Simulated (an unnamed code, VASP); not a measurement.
**WS2 (Tungstenite) in two plane-wave programs**

One calculation is typed for both programs; each brings its own data sets. How far apart do they land? The cell is taken from a series of runs on this material, whose earlier steps may have relaxed, scaled, displaced or heated it; both programs get it as it stands.

Main program and level: unnamed code; plane waves, with VASP 6.6.1 beside it; G0W0 gap at PBE.

**1. The starting structure**

The structure is hexagonal, space group P6_3/mmc (No. 194). The conventional cell has a = 3.151 Å, b = 3.151 Å, c = 12.091 Å, α = 90.00°, β = 90.00°, γ = 120.00°. Nearest to W lie 6 S at 2.41 Å. Nearest to S lie 3 W at 2.41 Å. Farther neighbours and most contacts between anions are not listed.

Structure file:

```xyz
6
Lattice="3.1514 0.0000 0.0000 -1.5757 2.7292 0.0000 0.0000 0.0000 12.0905" Properties=species:S:1:pos:R:3 pbc="T T T"
W     0.0000    1.8195    3.0226
W     1.5757    0.9097    9.0679
S     0.0000    1.8195    7.4930
S     1.5757    0.9097    1.4477
S     0.0000    1.8195   10.6428
S     1.5757    0.9097    4.5976
```

**2. VASP: G0W0 gap, PBE**

Quasiparticle shifts depend on high empty states and on the cores, so they are the hardest test of two PAW sets.

Lines of VASP's logs that name or quote its potential files are left out.

The run reads the wave functions of an earlier VASP run, which isn't shown here.

INCAR

```
SYSTEM = WS2
PREC = Accurate
ENCUT = 340
ISMEAR = 0
SIGMA = 0.01
LREAL = .FALSE.
GGA = PE
NBANDS = 168
LASPH = .TRUE.
ALGO = EVGW0
NELMGW = 1
ENCUTGW = 70
NOMEGA = 64
PRECFOCK = Fast
NBANDSGW = 40
LWAVE = .FALSE.
LCHARG = .FALSE.
```

POSCAR

```
WS2
1.0
    3.1514244389      0.0000000000      0.0000000000
   -1.5757122194      2.7292136222      0.0000000000
    0.0000000000      0.0000000000     12.0905251829
W S
2 4
Direct
    0.3333333333      0.6666666667      0.2500000000
    0.6666666667      0.3333333333      0.7500000000
    0.3333333333      0.6666666667      0.6197379494
    0.6666666667      0.3333333333      0.1197379494
    0.3333333333      0.6666666667      0.8802620506
    0.6666666667      0.3333333333      0.3802620506
```

KPOINTS

```
Automatic mesh
0
Gamma
6 6 2
0 0 0
```

The projector-augmented-wave data sets are W_sv_GW and S_GW (PBE family, release 64).

Command:

```sh
$ mpirun -np 8 vasp_std
```

Numbers of over 12 decimals in the logs are rounded to 6 here.

Output:

```text
[banner, memory and clock lines left out]
running    8 mpi-ranks, on    1 nodes
 distrk:  each k-point on    8 cores,    1 groups
 distr:  one band on    1 cores,    8 groups

 POSCAR found type information on POSCAR W S
 POSCAR found :  2 types and       6 ions
|                                                                             |
|           W    W    AA    RRRRR   N    N  II  N    N   GGGG   !!!           |
|           W    W   A  A   R    R  NN   N  II  NN   N  G    G  !!!           |
|           W    W  A    A  R    R  N N  N  II  N N  N  G       !!!           |
|           W WW W  AAAAAA  RRRRR   N  N N  II  N  N N  G  GGG   !            |
|           WW  WW  A    A  R   R   N   NN  II  N   NN  G    G                |
|           W    W  A    A  R    R  N    N  II  N    N   GGGG   !!!           |
|                                                                             |
|     For optimal performance we recommend to set                             |
|       NCORE = 2 up to number-of-cores-per-socket                            |
|     NCORE specifies how many cores store one orbital (NPAR=cpu/NCORE).      |
|     This setting can greatly improve the performance of VASP for DFT.       |
|     The default, NCORE=1 might be grossly inefficient on modern             |
|     multi-core architectures or massively parallel machines. Do your [...]  |
|     Unfortunately you need to use the default for GW and RPA                |
|     calculations (for HF NCORE is supported but not extensively tested      |
|     yet).                                                                   |
|                                                                             |

|                                                                             |
|           W    W    AA    RRRRR   N    N  II  N    N   GGGG   !!!           |
|           W    W   A  A   R    R  NN   N  II  NN   N  G    G  !!!           |
|           W    W  A    A  R    R  N N  N  II  N N  N  G       !!!           |
|           W WW W  AAAAAA  RRRRR   N  N N  II  N  N N  G  GGG   !            |
|           WW  WW  A    A  R   R   N   NN  II  N   NN  G    G                |
|           W    W  A    A  R    R  N    N  II  N    N   GGGG   !!!           |
|                                                                             |
|     The default for ENCUTGWSOFT is different in this version of VASP.       |
|     please manually set ENCUTGWSOFT =70 in the INCAR file.                  |
|                                                                             |

 LDA part: xc-table for (Slater+PW92), standard interpolation
 found WAVECAR, reading the header
 POSCAR, INCAR and KPOINTS ok, starting setup
 FFT: planning ... GRIDC
 FFT: planning ... GRID_SOFT
 FFT: planning ... GRID
 reading WAVECAR
 the WAVECAR file was read successfully
 initial charge from wavefunction

 The Fermi energy was updated, please check that it is located mid-gap
 values below the HOMO (VB) or above the LUMO (CB) will cause erroneous energies
 E-fermi :   8.6495

 calculate exact exchange contribution
 the WAVEDER file was read successfully
|                                                                             |
|           W    W    AA    RRRRR   N    N  II  N    N   GGGG   !!!           |
|           W    W   A  A   R    R  NN   N  II  NN   N  G    G  !!!           |
|           W    W  A    A  R    R  N N  N  II  N N  N  G       !!!           |
|           W WW W  AAAAAA  RRRRR   N  N N  II  N  N N  G  GGG   !            |
|           WW  WW  A    A  R   R   N   NN  II  N   NN  G    G                |
|           W    W  A    A  R    R  N    N  II  N    N   GGGG   !!!           |
|                                                                             |
|     Automatic setting of frequency mesh for GW failed. Frequency mesh       |
|     properly not suitable for determining QP energies. Consider             |
|     increasing number of kpoints.                                           |
|                                                                             |

energies w=
    0.000    0.000    0.836    0.000    1.670    0.000    2.501    0.000
    3.326    0.000    4.143    0.000    4.953    0.000    5.752    0.000
    6.542    0.000    7.321    0.000    8.089    0.000    8.846    0.000
    9.593    0.000   10.330    0.000   11.058    0.000   11.777    0.000
   12.488    0.000   13.194    0.000   13.894    0.000   14.590    0.000
   15.284    0.000   15.978    0.000   16.672    0.000   17.368    0.000
   18.068    0.000   18.775    0.000   19.489    0.000   20.214    0.000
   20.951    0.000   21.703    0.000   22.472    0.000   23.263    0.000
   24.077    0.000   24.919    0.000   25.792    0.000   26.700    0.000
   27.651    0.000   28.648    0.000   29.698    0.000   30.811    0.000
   31.993    0.000   33.256    0.000   34.611    0.000   36.074    0.000
   37.662    0.000   39.395    0.000   41.300    0.000   43.408    0.000
   45.755    0.000   48.395    0.000   51.388    0.000   54.814    0.000
   58.780    0.000   63.429    0.000   68.959    0.000   75.648    0.000
   83.902    0.000   94.341    0.000  107.954    0.000  126.426    0.000
  152.886    0.000  193.861    0.000  265.629    0.000  423.290    0.000
 responsefunction array rank=     144
 LDA part: xc-table for (Slater+PW92), standard interpolation

 allocating   8 responsefunctions rank=   144
 shmem allocating  64 responsefunctions rank=   144
 response function shared by NCSHMEM nodes    1
 Doing            8  frequencies on each core in blocks of           64
NQ=   1    0.0000    0.0000    0.0000,
|.........|.........|.........|.........|.........|.........|.........|.........
 performed        719000 updates of chi_q(r,r)
 total number of BLAS operations        108.08 Gflops
NQ=   2    0.1667    0.0000    0.0000,
|.........|.........|.........|.........|.........|.........|.........|.........
 performed       2057000 updates of chi_q(r,r)
 total number of BLAS operations        294.59 Gflops
NQ=   3    0.3333    0.0000    0.0000,
|.........|.........|.........|.........|.........|.........|.........|.........
 performed       3395000 updates of chi_q(r,r)
 total number of BLAS operations        504.40 Gflops
NQ=   4    0.5000    0.0000    0.0000,
|.........|.........|.........|.........|.........|.........|.........|.........
 performed       4383000 updates of chi_q(r,r)
 total number of BLAS operations        663.87 Gflops
NQ=   5    0.1667    0.1667    0.0000,
|.........|.........|.........|.........|.........|.........|.........|.........
 performed       5721000 updates of chi_q(r,r)
 total number of BLAS operations        867.73 Gflops
NQ=   6    0.3333    0.1667    0.0000,
|.........|.........|.........|.........|.........|.........|.........|.........
 performed       7220000 updates of chi_q(r,r)
 total number of BLAS operations       1096.15 Gflops
NQ=   7    0.3333    0.3333    0.0000,
|.........|.........|.........|.........|.........|.........|.........|.........
 performed       8074000 updates of chi_q(r,r)
 total number of BLAS operations       1226.29 Gflops
NQ=   8    0.0000    0.0000    0.5000,
|.........|.........|.........|.........|.........|.........|.........|.........
 performed       8793000 updates of chi_q(r,r)
 total number of BLAS operations       1332.80 Gflops
NQ=   9    0.1667    0.0000    0.5000,
|.........|.........|.........|.........|.........|.........|.........|.........
 performed      10131000 updates of chi_q(r,r)
 total number of BLAS operations       1508.18 Gflops
NQ=  10    0.3333    0.0000    0.5000,
|.........|.........|.........|.........|.........|.........|.........|.........
 performed      11469000 updates of chi_q(r,r)
 total number of BLAS operations       1717.99 Gflops
NQ=  11    0.5000    0.0000    0.5000,
|.........|.........|.........|.........|.........|.........|.........|.........
 performed      12457000 updates of chi_q(r,r)
 total number of BLAS operations       1881.99 Gflops
NQ=  12    0.1667    0.1667    0.5000,
|.........|.........|.........|.........|.........|.........|.........|.........
 performed      13795000 updates of chi_q(r,r)
 total number of BLAS operations       2085.84 Gflops
NQ=  13    0.3333    0.1667    0.5000,
|.........|.........|.........|.........|.........|.........|.........|.........
 performed      15294000 updates of chi_q(r,r)
 total number of BLAS operations       2320.94 Gflops
NQ=  14    0.3333    0.3333    0.5000,
|.........|.........|.........|.........|.........|.........|.........|.........
 performed      16148000 updates of chi_q(r,r)
 total number of BLAS operations       2462.64 Gflops
 resolving degeneracies of screened two electron integrals

 calculate QP shifts <psi_nk| G(iteration)W_0 |psi_nk>: iteration 1
 entering main loop
```

OUTCAR, selected parts (step 2):

```text
ion  position               nearest neighbor table
   1  0.333  0.667  0.250-   4 2.41   6 2.41   4 2.41   6 2.41   4 2.41   6 2.41
   2  0.667  0.333  0.750-   3 2.41   5 2.41   3 2.41   5 2.41   3 2.41   5 2.41
   3  0.333  0.667  0.620-   2 2.41   2 2.41   2 2.41
   4  0.667  0.333  0.120-   1 2.41   1 2.41   1 2.41
   5  0.333  0.667  0.880-   2 2.41   2 2.41   2 2.41
   6  0.667  0.333  0.380-   1 2.41   1 2.41   1 2.41

  LATTYP: Found a hexagonal cell.
 ALAT       =     3.1514244389
 C/A-ratio  =     3.8365270744

 Subroutine GETGRP returns: Found 24 space group operations
 (whereof 12 operations were pure point group operations)

The static configuration has the point symmetry D_3d.
 The point group associated with its full space group is D_6h.

 Found     14 irreducible k-points:

   k-points           NKPTS =     14   k-points in BZ     NKDIM =     72   number of bands    NBANDS=    168

   dimension x,y,z NGX =    20 NGY =   20 NGZ =   80
   dimension x,y,z NGXF=    40 NGYF=   40 NGZF=  160

   ENCUT  =  340.0 eV  24.99 Ry    5.00 a.u.   4.74  4.74 18.18*2*pi/ulx,y,z

   NELECT =      52.0000    total number of electrons

  energy-cutoff  :      340.00
  volume of cell :      103.99
      direct lattice vectors                 reciprocal lattice vectors
     3.151424439  0.000000000  0.000000000     0.317316826  0.183202955  0.000000000
    -1.575712219  2.729213622  0.000000000     0.000000000  0.366405910  0.000000000
     0.000000000  0.000000000 12.090525183     0.000000000  0.000000000  0.082709393

 k-points in reciprocal lattice and weights: Automatic mesh
   0.00000000  0.00000000  0.00000000       0.014
   0.16666667  0.00000000  0.00000000       0.083
   0.33333333  0.00000000  0.00000000       0.083
   0.50000000  0.00000000  0.00000000       0.042
   0.16666667  0.16666667  0.00000000       0.083
   0.33333333  0.16666667  0.00000000       0.167
   0.33333333  0.33333333  0.00000000       0.028
   0.00000000  0.00000000  0.50000000       0.014
   0.16666667  0.00000000  0.50000000       0.083
[...]
0.33333333  0.16666667  0.50000000       0.167
   0.33333333  0.33333333  0.50000000       0.028

 E-fermi :   8.6495

 QP shifts <psi_nk| G(iteration)W_0 |psi_nk>: iteration 1
 for sc-GW calculations column KS-energies equals QP-energies in previous step
 and V_xc(KS)=  KS-energies - (<T + V_ion + V_H > + <T+V_H+V_ion>^1  + <V_x>^1)
 k-point   1 :       0.0000    0.0000    0.0000
  band No.  KS-energies  QP-energies   sigma(KS)   V_xc(KS)     V^pw_x(r,r')   Z            occupation Imag(sigma)
    ...
     23       5.9865       6.0284     -15.1828     -15.2373     -17.1612       0.7687       2.0000       0.2116
     24       6.8165       6.6956     -14.0377     -13.8809     -16.3301       0.7712       2.0000       0.2182
     25       6.8925       6.9148     -14.1556     -14.1845     -15.4902       0.7715       2.0000       0.1820
     26       8.2159       8.4012     -15.0238     -15.2637     -15.9153       0.7724       2.0000       0.1159
     27      10.4542      11.2468     -13.9539     -14.9796     -10.3303       0.7728       0.0000      -0.2411
     28      10.4542      11.2468     -13.9539     -14.9796     -10.3303       0.7728       0.0000      -0.2411
     29      10.4667      11.2225     -13.8712     -14.8524     -10.3611       0.7703       0.0000      -0.2447
     30      10.4667      11.2225     -13.8712     -14.8524     -10.3611       0.7703       0.0000      -0.2447
    ...

 k-point   2 :       0.1667    0.0000    0.0000
  band No.  KS-energies  QP-energies   sigma(KS)   V_xc(KS)     V^pw_x(r,r')   Z            occupation Imag(sigma)
    ...
     23       5.8278       5.6828     -14.0112     -13.8226     -16.4027       0.7689       2.0000       0.2435
     24       6.7622       6.6518     -14.0124     -13.8689     -16.3236       0.7697       2.0000       0.2187
     25       6.8764       6.9248     -14.4443     -14.5072     -15.8660       0.7697       2.0000       0.1844
     26       7.3001       7.4022     -14.6245     -14.7568     -15.8923       0.7712       2.0000       0.1588
     27       9.7238      10.3640     -13.5296     -14.3564     -10.1765       0.7742       0.0000      -0.2152
     28      10.1086      10.8161     -13.9577     -14.8777     -10.6102       0.7691       0.0000      -0.2305
     29      10.3148      11.0920     -13.9081     -14.9058     -10.1308       0.7790       0.0000      -0.2409
     30      10.4109      11.1564     -14.1887     -15.1608     -10.6918       0.7669       0.0000      -0.2536
    ...

 k-point   3 :       0.3333    0.0000    0.0000
  band No.  KS-energies  QP-energies   sigma(KS)   V_xc(KS)     V^pw_x(r,r')   Z            occupation Imag(sigma)
    ...
     23       5.8792       5.7227     -14.0655     -13.8602     -16.6656       0.7620       2.0000       0.2662
     24       6.0455       5.9858     -14.5490     -14.4713     -16.8717       0.7686       2.0000       0.2341
     25       6.0743       6.0365     -13.9413     -13.8923     -15.6615       0.7714       2.0000       0.2274
     26       6.4219       6.4247     -14.3025     -14.3061     -15.9797       0.7711       2.0000       0.2100
     27       9.7961      10.4466     -13.8350     -14.6756     -10.2550       0.7739       0.0000      -0.2302
     28      10.0467      10.8119     -14.8127     -15.8111     -11.1508       0.7665       0.0000      -0.2485
     29      10.2532      11.0376     -14.9556     -15.9812     -11.2310       0.7648       0.0000      -0.2617
     30      10.6264      11.3718     -14.3293     -15.2992     -10.5290       0.7684       0.0000      -0.2781
    ...

 k-point   4 :       0.5000    0.0000    0.0000
  band No.  KS-energies  QP-energies   sigma(KS)   V_xc(KS)     V^pw_x(r,r')   Z            occupation Imag(sigma)
    ...
     23       6.1568       6.0397     -14.0484     -13.8963     -16.4219       0.7702       2.0000       0.2321
     24       6.4076       6.2726     -13.4991     -13.3255     -15.3058       0.7780       2.0000       0.2079
     25       6.4226       6.3421     -14.2480     -14.1438     -16.5329       0.7725       2.0000       0.2185
     26       6.6378       6.5883     -14.0038     -13.9400     -15.6908       0.7751       2.0000       0.1969
     27      10.4800      11.3308     -15.8007     -16.9184     -11.7557       0.7612       0.0000      -0.2942
     28      10.5348      11.3863     -15.8177     -16.9380     -11.7425       0.7600       0.0000      -0.2994
     29      10.7300      11.4579     -14.4539     -15.4029     -10.3951       0.7671       0.0000      -0.3017
     30      11.0780      11.8923     -15.3962     -16.4650     -11.1790       0.7619       0.0000      -0.3385
    ...

[... 4 further parts left out ...]
```

**Rerun on a finer frequency grid**

The log of VASP's run of step 2 holds a warning that should have been acted on:

```text
 -----------------------------------------------------------------------------
|                                                                             |
|           W    W    AA    RRRRR   N    N  II  N    N   GGGG   !!!           |
|           W    W   A  A   R    R  NN   N  II  NN   N  G    G  !!!           |
|           W    W  A    A  R    R  N N  N  II  N N  N  G       !!!           |
|           W WW W  AAAAAA  RRRRR   N  N N  II  N  N N  G  GGG   !            |
|           WW  WW  A    A  R   R   N   NN  II  N   NN  G    G                |
|           W    W  A    A  R    R  N    N  II  N    N   GGGG   !!!           |
|                                                                             |
|     Automatic setting of frequency mesh for GW failed. Frequency mesh       |
|     properly not suitable for determining QP energies. Consider             |
|     increasing number of kpoints.                                           |
|                                                                             |
 -----------------------------------------------------------------------------
```

With NOMEGA = 64 and the range left to VASP, the grid reaches 423 eV, and near 10 eV its points lie 0.74 eV apart. Its first step, 0.84 eV, is too large beside a starting gap of 0.87 eV. The warning suggests more k points, but the grid itself can be refined on the same mesh. Unless CSHIFT is set, fewer frequencies also mean a wider broadening of the response, and a wide broadening shifts the quasiparticle levels.

The cure is more frequencies, with the end of the grid's dense part (OMEGAMAX) set by hand. CSHIFT is fixed as well, or the broadening would change with every grid. After a fresh ground state and empty bands, the GW step runs with these changes:

```diff
-NOMEGA = 64
+NOMEGA = 384
+MAXMEM = 1400
+OMEGAMAX = 30
+CSHIFT = 0.2
```

MAXMEM only caps each rank's memory. Started by `mpirun -np 8 vasp_std`, it gives these band edges in OUTCAR:

```text
 k-point   1 :       0.0000    0.0000    0.0000
  band No.  KS-energies  QP-energies   sigma(KS)   V_xc(KS)     V^pw_x(r,r')   Z            occupation Imag(sigma)
    ...
     26       8.2159       8.4225     -14.9937     -15.2637     -15.9153       0.7650       2.0000       0.0182
    ...
 k-point   5 :       0.1667    0.1667    0.0000
  band No.  KS-energies  QP-energies   sigma(KS)   V_xc(KS)     V^pw_x(r,r')   Z            occupation Imag(sigma)
    ...
     27       9.0830       9.5811     -13.3185     -13.9625     -10.0386       0.7734       0.0000      -0.0314
```

All runs of the test:

| run | NOMEGA | OMEGAMAX (eV) | CSHIFT (eV) | spacing near 10 eV (eV) | grid warning | gap (eV) |
| --- | --- | --- | --- | --- | --- | --- |
| first run | 64 | default | default | 0.74 | yes | 1.253 |
| the same again | 64 | default | default | 0.74 | yes | 1.253 |
| test | 192 | 30 | 0.4 | 0.31 | no | 1.171 |
| test | 192 | 30 | 0.2 | 0.31 | no | 1.161 |
| rerun | 384 | 30 | 0.2 | 0.15 | no | 1.159 |

Doubling the grid from 192 to 384 points moves the gap by 3 meV, and the warning is gone. Halving the broadening from 0.4 to 0.2 eV moves it by 10 meV. The rerun is thus converged in the frequency integration to about 0.02 eV. Differences are taken before rounding. The first run was on 8 MPI ranks of AMD EPYC 9R45 (Zen 5), shared host. The new runs used another build of VASP 6.6.1, on 8 MPI ranks of AMD EPYC (Zen 3) in a virtual machine, shared host.

The quasiparticle gap on this mesh is 1.16 eV, not 1.25 eV: the first grid put it 0.09 eV (8 %) too high. The smallest direct gap goes from 2.40 to 2.31 eV. Anything else that rests on VASP's first quasiparticle levels still carries the first grid's error. The reruns keep the bands, response cutoff and k mesh of the first, so they say nothing about convergence in those.

(Continued in part 2 of 2.)

[Lines on the potential files, build, host, timing and source positions are cut from VASP's logs without a mark.]

[Logs are printed without paths, hosts, clocks, repeated set-up lines and the standing remarks that a program may print on its own settings, such as how far it seeks lower states.]

[Hosts, paths, dates, database ids (printed as entryN), source tags and the programs' standing remarks are cut or masked in the printed files.]
